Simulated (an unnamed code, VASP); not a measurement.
# C (Diamond): VASP beside the unnamed code, part 2 of 2

Aim: how closely do two programs agree when they are given the same cell, functional and k mesh?

VASP 6.6.1 and the unnamed code.

So far. Step 2 (VASP: band structure, PBE): The run ends at a pressure of -3.95 GPa.

**6. VASP: single point, PBE**

Level of this step: PBE; plane waves and PAW (C_GW) (VASP).

With cell and atoms fixed, the geometry can't cause a difference; cores, projectors, grids and the points listed under the comparison can. The cell compared in this pair holds 11.68 Å³, against 11.34 Å³ for the pair before.

Contents of INCAR:

```
SYSTEM = C
PREC = Accurate
ENCUT = 440
EDIFF = 1E-08
NELM = 100
ISMEAR = 0
SIGMA = 0.01
LREAL = .FALSE.
ALGO = Normal
GGA = PE
NBANDS = 10
LORBIT = 11
LWAVE = .TRUE.
LCHARG = .FALSE.
KPAR = 8
```

Contents of POSCAR:

```
C
1.0
    0.0000000000      1.8010282771      1.8010282771
    1.8010282771      0.0000000000      1.8010282771
    1.8010282771      1.8010282771      0.0000000000
C
2
Direct
    0.7500000000      0.7500000000      0.7500000000
    0.5000000000      0.5000000000      0.5000000000
```

Contents of KPOINTS:

```
Automatic mesh
0
Gamma
8 8 8
0 0 0
```

The projector-augmented-wave data sets are C_GW (PBE family, release 64).

Run with:

```sh
> mpirun -np 8 vasp_std
```

Numbers of over 12 decimals in the logs are rounded to 6 here.

The log of the run:

```text
[banner, memory and clock lines left out]
running    8 mpi-ranks, on    1 nodes
[...]
[... a notice as in an earlier step ...]

 LDA part: xc-table for (Slater+PW92), standard interpolation
 POSCAR, INCAR and KPOINTS ok, starting setup
[...]
entering main loop
       N       E                     dE             d eps       ncg     rms          rms(c)
DAV:   1     0.109124102671E+02    0.10912E+02   -0.45110E+03   588   0.701E+02
DAV:   2    -0.182897443032E+02   -0.29202E+02   -0.27756E+02   802   0.189E+02
DAV:   3    -0.187509986195E+02   -0.46125E+00   -0.46028E+00   710   0.185E+01
DAV:   4    -0.187522685132E+02   -0.12699E-02   -0.12698E-02   672   0.112E+00
[...]
DAV:  11    -0.181563079354E+02   -0.23594E-06   -0.31324E-07   760   0.574E-03    0.395E-04
DAV:  12    -0.181563080175E+02   -0.82119E-07   -0.71649E-09   594   0.105E-03    0.284E-05
DAV:  13    -0.181563080197E+02   -0.21929E-08   -0.46135E-11   346   0.845E-05
   1 F= -.18156308E+02 E0= -.18156308E+02  d E =-.127739E-16
 writing wavefunctions
```

Parts of OUTCAR (step 6):

```text
  Total       -1.1687676     -1.1687676     -1.1687676      0.0000000     -0.0000000     -0.0000000
  in kB     -160.2681287   -160.2681287   -160.2681287      0.0000000     -0.0000000     -0.0000000
  external PRESSURE =    -160.2681287 kB  Pullay stress =       0.0000000 kB

 POSITION                                       TOTAL-FORCE (eV/Angst)
 -----------------------------------------------------------------------------------
      2.70154      2.70154      2.70154         0.000000      0.000000     -0.000000
      1.80103      1.80103      1.80103        -0.000000     -0.000000      0.000000
 -----------------------------------------------------------------------------------
    total drift:                                0.000000     -0.000000      0.000000

  FREE ENERGIE OF THE ION-ELECTRON SYSTEM (eV)
  ---------------------------------------------------
  free  energy   TOTEN  =       -18.1563080197 eV

  energy  without entropy=      -18.1563080197  energy(sigma->0) =      -18.15630802

[... 1 part as in an earlier step ...]

[... 2 further parts left out ...]
[key lines of the parts left out:]
E-fermi :   9.3917
```

The run ends at a pressure of -16.03 GPa.

**7. The unnamed code: single point, PBE**

The same cell, functional, mesh and smearing now go to the unnamed code, which takes its cutoff from its data sets.

Contents of input.yaml:

```yaml
crystal:
  lattice:
    - [0.0, 1.8010282771, 1.8010282771]
    - [1.8010282771, 0.0, 1.8010282771]
    - [1.8010282771, 1.8010282771, 0.0]
  atoms:
    - { symbol: C, position: [0.75, 0.75, 0.75] }
    - { symbol: C, position: [0.5, 0.5, 0.5] }
hamiltonian:
  xc: pbe
  pseudopotentials: { kind: paw }
kpoints:
  mp_grid: { grid: [8, 8, 8] }
scf:
  occupations: { method: gaussian, width: 0.01 }
  n_extra_bands: 4
output:
  forces: true
  stress: true
  eigenvalues: true
  write_density: true
  write_potential: true
  elf: true
  volumetric_format: npy
```

Run with:

```sh
> dft run input.yaml --threads 2 --pin off --max-ram 4608MiB --backend cpu --events-out ev --progress --plain --runs-dir out
```

The log of the run:

```text
[...]
Crystal: 2 atoms, lattice volume = 11.684 Å³
Basis set: ecut = 420 eV, 259 PW (Γ), exchange–correlation on 36×36×36 points (8 copies of the dense FFT grid, shifted against one another)
Bands: 8, of which v1, the nominal top of the filled ones, is band 4 counted from 1 (3 counted from 0)
Symmetry: 48 space group operations
[...]
k-points: 29 of 512
[...]
Free energy (F): -501.605017 eV
[...]
Internal energy: -501.605017 eV  (E = F + TS)
E sigma→0 (E₀):  -501.605017 eV
Fermi energy:    14.825288 eV
[...]
--- Stress (GPa, compression-positive) ---
      -10.517323       0.000000       0.000000
       -0.000000     -10.517323      -0.000000
        0.000000       0.000000     -10.517323
  P = ⅓ Tr σ = -10.5173 GPa (-105.173 kbar)
--- Band table (eV; the first three rows and the last of 29) ---
[...]
[key lines of the parts left out:]
SCF converged after 6 iterations
```

Wall time 0.63 s (2 threads of Arm Neoverse N1, shared host); peak memory 0.24 GiB; 0.77 s of CPU time.

The run ends at a pressure of -10.52 GPa.

**8. Side by side**

The two programs side by side:

| quantity | unnamed code | VASP | difference |
| --- | --- | --- | --- |
| gap on the k mesh (eV) | 4.080 | 4.070 | +0.010 |

Not compared: the pressure (VASP's GW data sets at this cutoff don't carry it). A gap on the mesh is an upper bound, since the band edges may lie between its points.

**9. Further runs**

Further runs change the set-up of one program: the unnamed code's method, potentials or start, or VASP's data sets, cutoff or form of LDA. The table gives the unnamed code less VASP for each quantity, since a change that brings one quantity closer may part another.

| run | gap on the k mesh (eV) |
| --- | --- |
| as above | 0.0099 |
| unnamed code's all-electron LAPW method | 0.0062 |
| unnamed code's larger PAW set (cutoff 800 eV) | 0.0063 |
| norm-conserving potentials (cutoff 1116 eV) | 0.0095 |

Wall times of the further runs, in the table's order: the unnamed code 2.3 s, the unnamed code 0.98 s and the unnamed code 1 s, on 2 threads of Arm Neoverse N1, shared host.

**10. Outcome**

| Quantity | Value |
| --- | --- |
| difference in gap over the path points (band structure, PBE) | 0.0053 eV |
| difference in gap on the k mesh (single point, PBE) | 0.0099 eV |

**Reading.** The difference in gap on the k mesh is 0.0099 eV (single point, PBE), within the 0.08 eV picked in this series as the mark of a large difference. Band structure, PBE, norm-conserving potentials (cutoff 1116 eV): the difference in gap over the path points goes from 0.0053 to 0.0094 eV. Single point, PBE, the unnamed code's all-electron LAPW method: the difference in gap on the k mesh goes from 0.0099 to 0.0062 eV. Single point, PBE, the unnamed code's larger PAW set (cutoff 800 eV): the difference in gap on the k mesh goes from 0.0099 to 0.0063 eV. How closely two codes agree says nothing of how well the functional describes the real material.

**Going back: too low a cutoff for the pressure**

VASP's single point in step 6 has ENCUT = 440 eV. The stress converges more slowly with the cutoff than energy differences do. VASP takes it at a fixed set of plane waves, and what an incomplete set leaves out, the Pulay stress, makes the pressure too low and a relaxed cell too small. VASP doesn't warn of that.

Below, "first run" is VASP's single point in step 6. The reruns raise the cutoff. Changes from the first run's INCAR to the rerun's:

```diff
-ENCUT = 440
+ENCUT = 700
```

Started by `mpirun -np 8 vasp_std`, the last run ends with:

```text
DAV:  11    -0.181965676945E+02   -0.25028E-06   -0.33109E-07   774   0.608E-03    0.417E-04
DAV:  12    -0.181965677592E+02   -0.64754E-07   -0.87585E-09   632   0.120E-03    0.341E-05
DAV:  13    -0.181965677619E+02   -0.26889E-08   -0.48907E-11   354   0.943E-05
   1 F= -.18196568E+02 E0= -.18196568E+02  d E =-.509768E-17
 writing wavefunctions
```

The runs side by side:

| run | ENCUT (eV) | pressure (GPa) | gap (eV) |
| --- | --- | --- | --- |
| first run | 440 | -16.03 | 4.070 |
| the same again | 440 | -16.03 | 4.070 |
| test | 570 | -10.69 | 4.070 |
| rerun | 700 | -10.77 | 4.071 |

The last two rows agree within 0.001 eV and 0.08 GPa, so the tabulated values have converged to about that. The first run was on 8 MPI ranks of Intel Xeon 6975P-C (Granite Rapids), shared host. The later ones used another build of VASP 6.6.1, on AMD EPYC (Zen 3 and Zen 4) in virtual machines on shared hosts, so their times compare only roughly.

The following had the same fault, and got the rerun's setting too:

| run | quantity | first | rerun |
| --- | --- | --- | --- |
| PBE single point, POSCAR's first vector 2.522 Å (log not printed here) | pressure (GPa) | -3.95 | 1.54 |

The pressure goes from -16.03 to -10.77 GPa. This run's gap moves by 0.5 meV. The new pressure replaces the first one wherever that is printed or used.

Beside the unnamed code, whose run is unchanged (differences are the unnamed code less VASP):

| quantity | unnamed code | VASP, first | VASP, rerun | difference, first | difference, rerun |
| --- | --- | --- | --- | --- | --- |
| gap (eV), PBE single point, POSCAR's first vector 2.547 Å (step 6) and the unnamed code on PAW | 4.080 | 4.070 | 4.071 | +0.010 | +0.009 |
| gap (eV), PBE single point, POSCAR's first vector 2.547 Å (step 6) and the unnamed code on NC | 4.080 | 4.070 | 4.071 | +0.010 | +0.009 |

This hardly changes how far the two programs lie apart in the table.

[Lines on the potential files, build, host, timing and source positions are cut from VASP's logs without a mark.]

[Logs are printed without paths, hosts, clocks, repeated set-up lines and the standing remarks that a program may print on its own settings, such as how far it seeks lower states.]

[Hosts, paths, dates, database ids (printed as entryN), source tags and the programs' standing remarks are cut or masked in the printed files.]
